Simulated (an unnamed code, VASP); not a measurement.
# Cross-check of TeWSe between VASP and the unnamed code, part 2 of 2

One calculation is typed for both programs; each brings its own data sets. How far apart do they land? The cell is taken from a series of runs on this material, whose earlier steps may have relaxed, scaled, displaced or heated it; both programs get it as it stands. Other levels of theory on this material are compared in a session of their own.

VASP 6.6.1 and the unnamed code.

So far: Set-up; the unnamed code: zone-centre phonons, PBEsol.

## (3) VASP: zone-centre phonons, PBEsol

Level of this step: PBEsol, no spin polarisation; plane waves and PAW (W, Se, Te) (VASP).

The same cell, functional and mesh now go to VASP, with its own data sets.

Lines of VASP's logs that name or quote its potential files are left out.

Contents of INCAR:

```
SYSTEM = TeWSe
PREC = Accurate
ENCUT = 600
EDIFF = 1E-08
NELM = 120
ISMEAR = 0
SIGMA = 0.01
LREAL = .FALSE.
ALGO = Normal
GGA = PS
NBANDS = 15
LASPH = .TRUE.
LORBIT = 11
LWAVE = .FALSE.
LCHARG = .FALSE.
ISIF = 2
LDIPOL = .TRUE.
IDIPOL = 3
DIPOL = 0.5 0.5 0.328
LVHAR = .TRUE.
IBRION = 8
GGA_COMPAT = .FALSE.
EFERMI = MIDGAP
NELMDL = -8
KPAR = 2
```

Contents of POSCAR:

```
TeWSe
1.0
    3.2798901370      0.0000000000      0.0000000000
   -1.6399450685      2.8404681803      0.0000000000
    0.0000000000      0.0000000000     30.4000000000
W Se Te
1 1 1
Direct
    0.3333333333      0.6666666667      0.3306500606
    0.6666666667      0.3333333333      0.3851883982
    0.6666666667      0.3333333333      0.2677141727
```

Contents of KPOINTS:

```
Automatic mesh
0
Gamma
9 9 1
0 0 0
```

PAW data sets: W, Se and Te (PBE family, release 64).

Run with:

```console
$ mpirun -np 2 vasp_std
```

Numbers of over 12 decimals in the logs are rounded to 6 here.

Log:

```text
[banner, memory and clock lines left out]
running    2 mpi-ranks, on    1 nodes
 distrk:  each k-point on    1 cores,    2 groups
 distr:  one band on    1 cores,    1 groups

 POSCAR found type information on POSCAR W SeTe
 POSCAR found :  3 types and       3 ions
|                                                                             |
|               ----> ADVICE to this user running VASP <----                  |
|                                                                             |
|     You enforced a specific xc type in the INCAR file but a different       |
|     [... a line on the potential file left out ...]
|     I HOPE YOU KNOW WHAT YOU ARE DOING!                                     |
|                                                                             |

 LDA part: xc-table for (Slater+PW92), standard interpolation
 POSCAR, INCAR and KPOINTS ok, starting setup
 FFT: planning ... GRIDC
 FFT: planning ... GRID_SOFT
 FFT: planning ... GRID
 WAVECAR not read
 entering main loop
       N       E                     dE             d eps       ncg     rms          rms(c)
DAV:   1     0.136883362117E+03    0.13688E+03   -0.58477E+03   360   0.934E+02
DAV:   2    -0.703333205486E+01   -0.14392E+03   -0.13304E+03   616   0.155E+02
DAV:   3    -0.225516160781E+02   -0.15518E+02   -0.15370E+02   514   0.640E+01
DAV:   4    -0.229193238992E+02   -0.36771E+00   -0.36617E+00   487   0.127E+01
DAV:   5    -0.229284482472E+02   -0.91243E-02   -0.91231E-02   550   0.183E+00
DAV:   6    -0.229285665952E+02   -0.11835E-03   -0.11835E-03   497   0.183E-01
DAV:   7    -0.229285686507E+02   -0.20555E-05   -0.20554E-05   550   0.229E-02
DAV:   8    -0.229285686762E+02   -0.25487E-07   -0.25505E-07   483   0.219E-03    0.230E+01
DAV:   9    -0.222466755246E+02    0.68189E+00   -0.14528E+00   542   0.848E+00    0.103E+01
DAV:  10    -0.221004699867E+02    0.14621E+00   -0.99473E-01   451   0.676E+00    0.401E+00
DAV:  11    -0.220381673391E+02    0.62303E-01   -0.18492E-01   445   0.350E+00    0.776E-01
DAV:  12    -0.220370695164E+02    0.10978E-02   -0.26987E-02   500   0.107E+00    0.449E-01
DAV:  13    -0.220354983313E+02    0.15712E-02   -0.50437E-03   479   0.483E-01    0.202E-01
DAV:  14    -0.220353892894E+02    0.10904E-03   -0.85632E-04   521   0.185E-01    0.850E-02
[...]
DAV:  25    -0.220361076593E+02   -0.24456E-05   -0.34479E-08   391   0.635E-04    0.380E-04
DAV:  26    -0.220361100226E+02   -0.23632E-05   -0.54800E-08   392   0.749E-04    0.422E-04
DAV:  27    -0.220361103369E+02   -0.31430E-06   -0.17079E-09   384   0.243E-04    0.251E-04
DAV:  28    -0.220361108264E+02   -0.48956E-06   -0.51719E-09   359   0.220E-04    0.992E-05
DAV:  29    -0.220361109259E+02   -0.99485E-07   -0.44474E-11   383   0.105E-04    0.940E-05
DAV:  30    -0.220361109610E+02   -0.35119E-07    0.45648E-10   362   0.851E-05    0.196E-05
DAV:  31    -0.220361109799E+02   -0.18840E-07    0.50242E-10   348   0.563E-05    0.389E-05
DAV:  32    -0.220361109822E+02   -0.22631E-08    0.72434E-10   320   0.185E-05
   1 F= -.22036111E+02 E0= -.22036111E+02  d E =0.000000E+00
 Linear response reoptimize wavefunctions to high precision
DAV:   1    -0.220361109843E+02   -0.21957E-08    0.72137E-10   348   0.188E-05
DAV:   2    -0.220361109843E+02    0.27285E-11    0.73617E-10   355   0.830E-06
 Linear response DOF=           6
 Linear response progress:
  Degree of freedom:   1/  6
       N       E                     dE             d eps       ncg     rms          rms(c)
RMM:   1    -0.117115859560E+00   -0.11712E+00   -0.10153E-01  2136   0.176E+00
RMM:   2    -0.113371642718E+00    0.37442E-02   -0.29508E-03  1907   0.317E-01    0.141E-01
RMM:   3    -0.112890371370E+00    0.48127E-03   -0.26524E-04  1951   0.853E-02    0.833E-02
RMM:   4    -0.112714263941E+00    0.17611E-03   -0.31650E-04  1910   0.103E-01    0.119E-02
RMM:   5    -0.112747343210E+00   -0.33079E-04   -0.40432E-06  2181   0.129E-02    0.408E-03
[...]
RMM:   7    -0.145139636782E+00   -0.12187E-03   -0.15776E-05   625   0.202E-02    0.561E-03
RMM:   8    -0.145142718689E+00   -0.30819E-05   -0.10851E-06   610   0.523E-03    0.260E-03
RMM:   9    -0.145178388597E+00   -0.35670E-04   -0.21117E-06   642   0.523E-03    0.160E-03
[... 8 lines left out ...]
RMM:  18    -0.145203718069E+00    0.27802E-06    0.39012E-07   651   0.435E-05    0.598E-06
RMM:  19    -0.145203516033E+00    0.20204E-06    0.39304E-08   650   0.263E-05    0.428E-06
RMM:  20    -0.145203503309E+00    0.12724E-07    0.34596E-08   581   0.106E-05    0.230E-06
[...]
RMM:   9    -0.702751964420E-01    0.22993E-06   -0.19800E-08  2291   0.446E-05    0.211E-05
RMM:  10    -0.702749825358E-01    0.21391E-06    0.71899E-09  2113   0.325E-05    0.435E-06
RMM:  11    -0.702749971587E-01   -0.14623E-07   -0.15511E-10  2349   0.101E-05    0.296E-06
RMM:  12    -0.702750069056E-01   -0.97470E-08    0.37936E-09  2081   0.634E-06    0.123E-06
 first order change of Fermi-energy   0.14966E-03
 force on displaced ion       2 direction 1 :  -9.135  -0.000   0.000
 Linear response progress:
  Degree of freedom:   4/  6
       N       E                     dE             d eps       ncg     rms          rms(c)
RMM:   1    -0.147149981685E+00   -0.14715E+00    0.77772E-02   984   0.192E+00
RMM:   2    -0.128167617290E+00    0.18982E-01   -0.10741E-02   619   0.615E-01    0.359E-01
RMM:   3    -0.123227025254E+00    0.49406E-02   -0.19882E-02   671   0.487E-01    0.309E-01
[... 8 lines left out ...]
RMM:  12    -0.121413000333E+00   -0.46571E-05    0.10873E-07   666   0.102E-03    0.252E-04
RMM:  13    -0.121414954015E+00   -0.19537E-05   -0.72283E-07   666   0.138E-03    0.131E-04
RMM:  14    -0.121413861029E+00    0.10930E-05   -0.49550E-07   674   0.471E-04    0.926E-05
[...]
RMM:  18    -0.121410243608E+00    0.27632E-06    0.10387E-07   645   0.356E-05    0.698E-06
RMM:  19    -0.121410054806E+00    0.18880E-06    0.48593E-08   654   0.298E-05    0.381E-06
RMM:  20    -0.121410129908E+00   -0.75102E-07    0.10009E-08   592   0.136E-05    0.194E-06
RMM:  21    -0.121410196315E+00   -0.66407E-07    0.49369E-10   579   0.808E-06    0.141E-06
RMM:  22    -0.121410319592E+00   -0.12328E-06   -0.51057E-09   553   0.781E-06    0.144E-06
RMM:  23    -0.121410372078E+00   -0.52487E-07   -0.30558E-09   468   0.644E-06    0.736E-07
RMM:  24    -0.121410411730E+00   -0.39651E-07   -0.19134E-09   533   0.674E-06    0.430E-07
RMM:  25    -0.121410419047E+00   -0.73166E-08    0.95733E-10   445   0.599E-06    0.149E-07
 first order change of Fermi-energy  -0.23412E+00
 force on displaced ion       2 direction 3 :   0.000  -0.000 -17.756
 Linear response progress:
  Degree of freedom:   5/  6
       N       E                     dE             d eps       ncg     rms          rms(c)
RMM:   1    -0.342890894838E-01   -0.34289E-01    0.59339E-03  2870   0.957E-01
RMM:   2    -0.337791862160E-01    0.50990E-03   -0.11519E-03  2036   0.233E-01    0.670E-02
RMM:   3    -0.337873773532E-01   -0.81911E-05   -0.56658E-05  2043   0.445E-02    0.398E-02
RMM:   4    -0.337989994726E-01   -0.11622E-04   -0.13452E-05  2107   0.198E-02    0.108E-02
RMM:   5    -0.337999948055E-01   -0.99533E-06   -0.16285E-06  2209   0.543E-03    0.261E-03
RMM:   6    -0.337892846504E-01    0.10710E-04   -0.87331E-08  2131   0.251E-03    0.449E-04
RMM:   7    -0.337895288259E-01   -0.24418E-06    0.17773E-08  2253   0.382E-04    0.373E-04
RMM:   8    -0.337894445206E-01    0.84305E-07   -0.25727E-08  2258   0.130E-04    0.745E-05
RMM:   9    -0.337893632313E-01    0.81289E-07    0.15359E-08  2292   0.385E-05    0.325E-05
RMM:  10    -0.337893218466E-01    0.41385E-07   -0.67862E-09  2272   0.153E-05    0.159E-05
RMM:  11    -0.337893032093E-01    0.18637E-07   -0.84575E-09  2271   0.801E-06    0.480E-06
RMM:  12    -0.337892997736E-01    0.34357E-08   -0.10827E-08  2055   0.493E-06    0.155E-06
 first order change of Fermi-energy  -0.18799E-05
 force on displaced ion       3 direction 1 :  -7.282  -0.000  -0.001
 Linear response progress:
  Degree of freedom:   6/  6
       N       E                     dE             d eps       ncg     rms          rms(c)
RMM:   1    -0.111940598019E+00   -0.11194E+00    0.40041E-02   996   0.162E+00
RMM:   2    -0.925608414074E-01    0.19380E-01   -0.10199E-02   620   0.583E-01    0.315E-01
RMM:   3    -0.876187549592E-01    0.49421E-02   -0.19867E-02   677   0.469E-01    0.243E-01
RMM:   4    -0.856461870043E-01    0.19726E-02   -0.15289E-03   584   0.169E-01    0.155E-01
RMM:   5    -0.857428593379E-01   -0.96672E-04   -0.35791E-04   607   0.823E-02    0.418E-02
RMM:   6    -0.858070624185E-01   -0.64203E-04   -0.11062E-04   613   0.477E-02    0.274E-02
RMM:   7    -0.859014744577E-01   -0.94412E-04   -0.88611E-06   609   0.159E-02    0.849E-03
RMM:   8    -0.859661769385E-01   -0.64702E-04   -0.16350E-06   627   0.698E-03    0.391E-03
RMM:   9    -0.860403378488E-01   -0.74161E-04   -0.33323E-06   631   0.645E-03    0.141E-03
RMM:  10    -0.860647535908E-01   -0.24416E-04   -0.62381E-07   635   0.254E-03    0.927E-04
RMM:  11    -0.861053368497E-01   -0.40583E-04   -0.81066E-07   631   0.278E-03    0.549E-04
RMM:  12    -0.861115203601E-01   -0.61835E-05   -0.31437E-07   687   0.202E-03    0.381E-04
RMM:  13    -0.861177439558E-01   -0.62236E-05    0.12140E-06   660   0.911E-04    0.239E-04
RMM:  14    -0.861178700588E-01   -0.12610E-06    0.13561E-06   693   0.975E-04    0.109E-04
[...]
RMM:  19    -0.861128057356E-01    0.14915E-06    0.55424E-08   648   0.291E-05    0.629E-06
RMM:  20    -0.861127952604E-01    0.10475E-07    0.45526E-08   632   0.181E-05    0.436E-06
RMM:  21    -0.861128772431E-01   -0.81983E-07    0.27072E-08   588   0.918E-06    0.220E-06
RMM:  22    -0.861130129327E-01   -0.13569E-06    0.69975E-09   585   0.789E-06    0.245E-06
RMM:  23    -0.861131024087E-01   -0.89476E-07    0.13830E-08   547   0.614E-06    0.137E-06
RMM:  24    -0.861131407794E-01   -0.38371E-07    0.41832E-09   451   0.530E-06    0.375E-07
RMM:  25    -0.861131589000E-01   -0.18121E-07   -0.11703E-09   480   0.513E-06    0.192E-07
RMM:  26    -0.861131660268E-01   -0.71269E-08    0.39206E-10   425   0.487E-06    0.192E-07
 first order change of Fermi-energy   0.72946E-03
 force on displaced ion       3 direction 3 :  -0.000   0.000 -15.879
 Linear response finished
```

From OUTCAR (step 3):

```text
ion  position               nearest neighbor table
   1  0.333  0.667  0.331-   2 2.52   2 2.52   2 2.52   3 2.69   3 2.69   3 2.69
   2  0.667  0.333  0.385-   1 2.52   1 2.52   1 2.52
   3  0.667  0.333  0.268-   1 2.69   1 2.69   1 2.69

  LATTYP: Found a hexagonal cell.
 ALAT       =     3.2798901370
 C/A-ratio  =     9.2686031331

 Subroutine GETGRP returns: Found  6 space group operations
 (whereof  6 operations were pure point group operations)

The static configuration has the point symmetry C_3v.

 Found     12 irreducible k-points:

   k-points           NKPTS =     12   k-points in BZ     NKDIM =     12   number of bands    NBANDS=     15

   dimension x,y,z NGX =    28 NGY =   28 NGZ =  250
   dimension x,y,z NGXF=    56 NGYF=   56 NGZF=  500

   ENCUT  =  600.0 eV  44.10 Ry    6.64 a.u.   6.55  6.55 60.72*2*pi/ulx,y,z

   NELECT =      18.0000    total number of electrons

 k-points in reciprocal lattice and weights: Automatic mesh
   0.00000000  0.00000000  0.00000000       0.012
   0.11111111 -0.00000000  0.00000000       0.074
   0.22222222 -0.00000000  0.00000000       0.074
   0.33333333 -0.00000000  0.00000000       0.074
   0.44444444 -0.00000000  0.00000000       0.074
   0.11111111  0.11111111  0.00000000       0.074
   0.22222222  0.11111111  0.00000000       0.148
   0.33333333  0.11111111  0.00000000       0.148
   0.44444444  0.11111111  0.00000000       0.074
   0.22222222  0.22222222  0.00000000       0.074
   0.33333333  0.22222222  0.00000000       0.148
   0.33333333  0.33333333  0.00000000       0.025

 dipolmoment           0.000000      0.000000      0.036526 electrons x Angstroem

 average (electrostatic) potential at core
       1 -47.3491       2 -60.2206       3 -96.2877

  Total        2.5297209      2.5297209     -0.0983743      0.0000000      0.0000000     -0.0000000
  in kB       14.3106837     14.3106837     -0.5565054      0.0000000      0.0000000     -0.0000000
  external PRESSURE =       9.3549540 kB  Pullay stress =       0.0000000 kB

  energy-cutoff  :      600.00
  volume of cell :      283.22
      direct lattice vectors                 reciprocal lattice vectors
     3.279890137  0.000000000  0.000000000     0.304888261  0.176027320  0.000000000
    -1.639945069  2.840468180  0.000000000     0.000000000  0.352054639  0.000000000
     0.000000000  0.000000000 30.400000000     0.000000000  0.000000000  0.032894737

 POSITION                                       TOTAL-FORCE (eV/Angst)
 -----------------------------------------------------------------------------------
     -0.00000      1.89365     10.05176        -0.000000      0.000000     -0.016809
      1.63995      0.94682     11.70973         0.000000     -0.000000     -0.017223
      1.63995      0.94682      8.13851        -0.000000      0.000000      0.034033
 -----------------------------------------------------------------------------------
    total drift:                               -0.000000      0.000000      0.000010

 Eigenvectors and eigenvalues of the dynamical matrix
 ----------------------------------------------------

   1 f  =    8.984766 THz    56.452952 2PiTHz  299.699545 cm-1    37.157991 meV
             X         Y         Z           dx          dy          dz
     -0.000000  1.893645 10.051762    -0.000000    0.000000   -0.605881
      1.639945  0.946823 11.709727     0.000000   -0.000000    0.749142
      1.639945  0.946823  8.138511     0.000000   -0.000000    0.267760

   2 f  =    6.895145 THz    43.323474 2PiTHz  229.997280 cm-1    28.516016 meV
             X         Y         Z           dx          dy          dz
     -0.000000  1.893645 10.051762     0.000001    0.673467    0.000000
      1.639945  0.946823 11.709727    -0.000001   -0.689709   -0.000000
      1.639945  0.946823  8.138511    -0.000000   -0.265979   -0.000000

   3 f  =    6.895145 THz    43.323474 2PiTHz  229.997280 cm-1    28.516016 meV
             X         Y         Z           dx          dy          dz
     -0.000000  1.893645 10.051762    -0.673467    0.000001    0.000000
      1.639945  0.946823 11.709727     0.689709   -0.000001   -0.000000
      1.639945  0.946823  8.138511     0.265979   -0.000000   -0.000000

   4 f  =    6.105890 THz    38.364436 2PiTHz  203.670553 cm-1    25.251919 meV
             X         Y         Z           dx          dy          dz
     -0.000000  1.893645 10.051762     0.000000   -0.000000    0.272137
      1.639945  0.946823 11.709727    -0.000000    0.000000    0.511429
      1.639945  0.946823  8.138511     0.000000   -0.000000   -0.815097

   5 f  =    4.191777 THz    26.337714 2PiTHz  139.822643 cm-1    17.335790 meV
             X         Y         Z           dx          dy          dz
     -0.000000  1.893645 10.051762     0.000002    0.274717   -0.000000
      1.639945  0.946823 11.709727     0.000003    0.567561   -0.000000
      1.639945  0.946823  8.138511    -0.000005   -0.776148    0.000000

   6 f  =    4.191777 THz    26.337714 2PiTHz  139.822643 cm-1    17.335790 meV
             X         Y         Z           dx          dy          dz
     -0.000000  1.893645 10.051762     0.274717   -0.000002   -0.000000
      1.639945  0.946823 11.709727     0.567561   -0.000003    0.000000
      1.639945  0.946823  8.138511    -0.776148    0.000005   -0.000000

   7 f/i=    0.000584 THz     0.003666 2PiTHz    0.019464 cm-1     0.002413 meV
             X         Y         Z           dx          dy          dz
     -0.000000  1.893645 10.051762     0.012457   -0.686162    0.000000
      1.639945  0.946823 11.709727     0.008162   -0.449567    0.000000
      1.639945  0.946823  8.138511     0.010378   -0.571614    0.000000

   8 f/i=    0.000584 THz     0.003666 2PiTHz    0.019464 cm-1     0.002413 meV
             X         Y         Z           dx          dy          dz
     -0.000000  1.893645 10.051762    -0.686162   -0.012457   -0.000000
      1.639945  0.946823 11.709727    -0.449567   -0.008162    0.000000
      1.639945  0.946823  8.138511    -0.571614   -0.010378   -0.000000

   9 f/i=    0.734296 THz     4.613717 2PiTHz   24.493475 cm-1     3.036802 meV
             X         Y         Z           dx          dy          dz
     -0.000000  1.893645 10.051762     0.000000   -0.000000   -0.747563
      1.639945  0.946823 11.709727     0.000000   -0.000000   -0.420984
      1.639945  0.946823  8.138511     0.000000   -0.000000   -0.513734

 ELASTIC MODULI CONTR FROM IONIC RELAXATION (kBar)
 Direction    XX          YY          ZZ          XY          YZ          ZX
 --------------------------------------------------------------------------------
 XX        -110.0297    -74.9597   -234.6341      0.0000      7.4226      0.0000
 YY         -74.9597   -110.0297   -234.6341      0.0000     -7.4226      0.0000
 ZZ        -234.6341   -234.6341   -595.2539      0.0000     -0.0000      0.0000
 XY           0.0000      0.0000      0.0000    -17.5350      0.0000      8.0207
 YZ           7.4226     -7.4226     -0.0000      0.0000   -274.6673     -0.0000
 ZX           0.0000      0.0000      0.0000      8.0207     -0.0000   -239.9398
 --------------------------------------------------------------------------------

 vacuum level on the upper side and lower side of the slab         2.964         2.254
```

## (4) Side by side

Known differences besides the potentials themselves: fixed occupations in the unnamed code, narrow Gaussian smearing in VASP; the unnamed code cuts the interaction across the vacuum, VASP repeats the sheet with a dipole correction (LDIPOL); the data sets hold 46 valence electrons in the unnamed code (on its PAW soft_1 files) and 18 in VASP; the cutoff is 420 eV in the unnamed code and 600 eV in VASP; the unnamed code makes its cores anew for this functional, VASP keeps those of its PBE data sets. Total energies have different zeros and are not compared.

The two programs side by side:

```csv
quantity,unnamed code,VASP,difference
frequency 1 of the sorted lists (cm⁻¹),0.0,-24.5,+24.5
```

That frequency is where the two lists differ most. Here are all the zone-centre modes by rising frequency (cm⁻¹; imaginary ones negative). Three are rigid translations and should lie at zero:

| program | modes |
| --- | --- |
| unnamed code | 0.0, 0.0, 0.0, 139.8, 139.8, 203.1, 229.6, 229.6, 290.3 |
| VASP | -24.5, 0.0, 0.0, 139.8, 139.8, 203.7, 230.0, 230.0, 299.7 |

Not compared: the zone-centre modes one by one (VASP has an acoustic mode far from zero). Where the cell holds vacuum, a pressure given here is an average over it and none of the material.

## (5) Outcome

| Property | Result |
| --- | --- |
| difference in frequency 1 of the sorted lists (zone-centre phonons, PBEsol) | 24 cm⁻¹ |

The difference in frequency 1 of the sorted lists is 24 cm⁻¹ (zone-centre phonons, PBEsol). The data sets hold unlike numbers of valence electrons (46 in the unnamed code and 18 in VASP), so part of the differences may come from the potentials. What causes the difference of the zone-centre phonons, PBEsol pair stays open here. 5 further pairs of this series are not shown here. Such differences can come from data sets, numerical settings and the points named under the comparisons, not from the functional's error against experiment.

## Correction: the dipole correction in a response run

The input of VASP's phonon run in step 3 combines linear response (IBRION = 8) with the dipole correction (LDIPOL). VASP doesn't warn of that, but in this version the combination can spoil the modes that move atoms along the normal. The modes show it: a free slab can be moved in any direction at no cost, so three of them must be zero, yet only two lie within 10 cm⁻¹ of zero.

The rerun leaves the dipole correction out. Changes to INCAR:

```diff
-LDIPOL = .TRUE.
-IDIPOL = 3
-DIPOL = 0.5 0.5 0.328
-LVHAR = .TRUE.
```

VASP rounds the bands to 16 for these ranks. The runs side by side:

| run | LDIPOL |
| --- | --- |
| first run | on |
| rerun | off |
| finite displacements | on |

The modes in cm⁻¹, with imaginary ones negative and each column sorted, so that a row need not be the same vibration throughout:

| no. | first run | rerun | finite displacements | unnamed code, unchanged |
| --- | --- | --- | --- | --- |
| 1 | -24.5 | 0.0 | 0.0 | 0.0 |
| 2 | 0.0 | 0.0 | 0.0 | 0.0 |
| 3 | 0.0 | 0.0 | 0.0 | 0.0 |
| 4 | 139.8 | 139.8 | 139.8 | 139.8 |
| 5 | 139.8 | 139.8 | 139.8 | 139.8 |
| 6 | 203.7 | 204.3 | 204.2 | 203.1 |
| 7 | 230.0 | 230.0 | 230.0 | 229.6 |
| 8 | 230.0 | 230.0 | 230.0 | 229.6 |
| 9 | 299.7 | 291.0 | 291.1 | 290.3 |

Finite displacements (IBRION = 6) are an independent check, and do work with the dipole correction. Row by row, the rerun and that check differ by at most 0.1 cm⁻¹. The first run was on 2 MPI ranks of Intel Xeon 6975P-C (Granite Rapids), shared host. The new runs used another build of VASP 6.6.1, on 8 MPI ranks of AMD EPYC (Zen 4) in a virtual machine, shared host.

Row by row, the first run and the rerun differ most at no. 1 (-24.5 against 0.0 cm⁻¹) and no. 9 (299.7 against 291.0 cm⁻¹). Row by row, the rerun and the unnamed code differ by at most 1.3 cm⁻¹. The new values replace the first ones. The other numbers above are still those of the first settings.

[Lines on the potential files, build, host, timing and source positions are cut from VASP's logs without a mark.]

[Logs are printed without paths, hosts, clocks, repeated set-up lines and the standing remarks that a program may print on its own settings, such as how far it seeks lower states.]

[Hosts, paths, dates, database ids (printed as entryN), source tags and the programs' standing remarks are cut or masked in the printed files.]

[VASP runs that did not converge can be left out without a line of their own.]
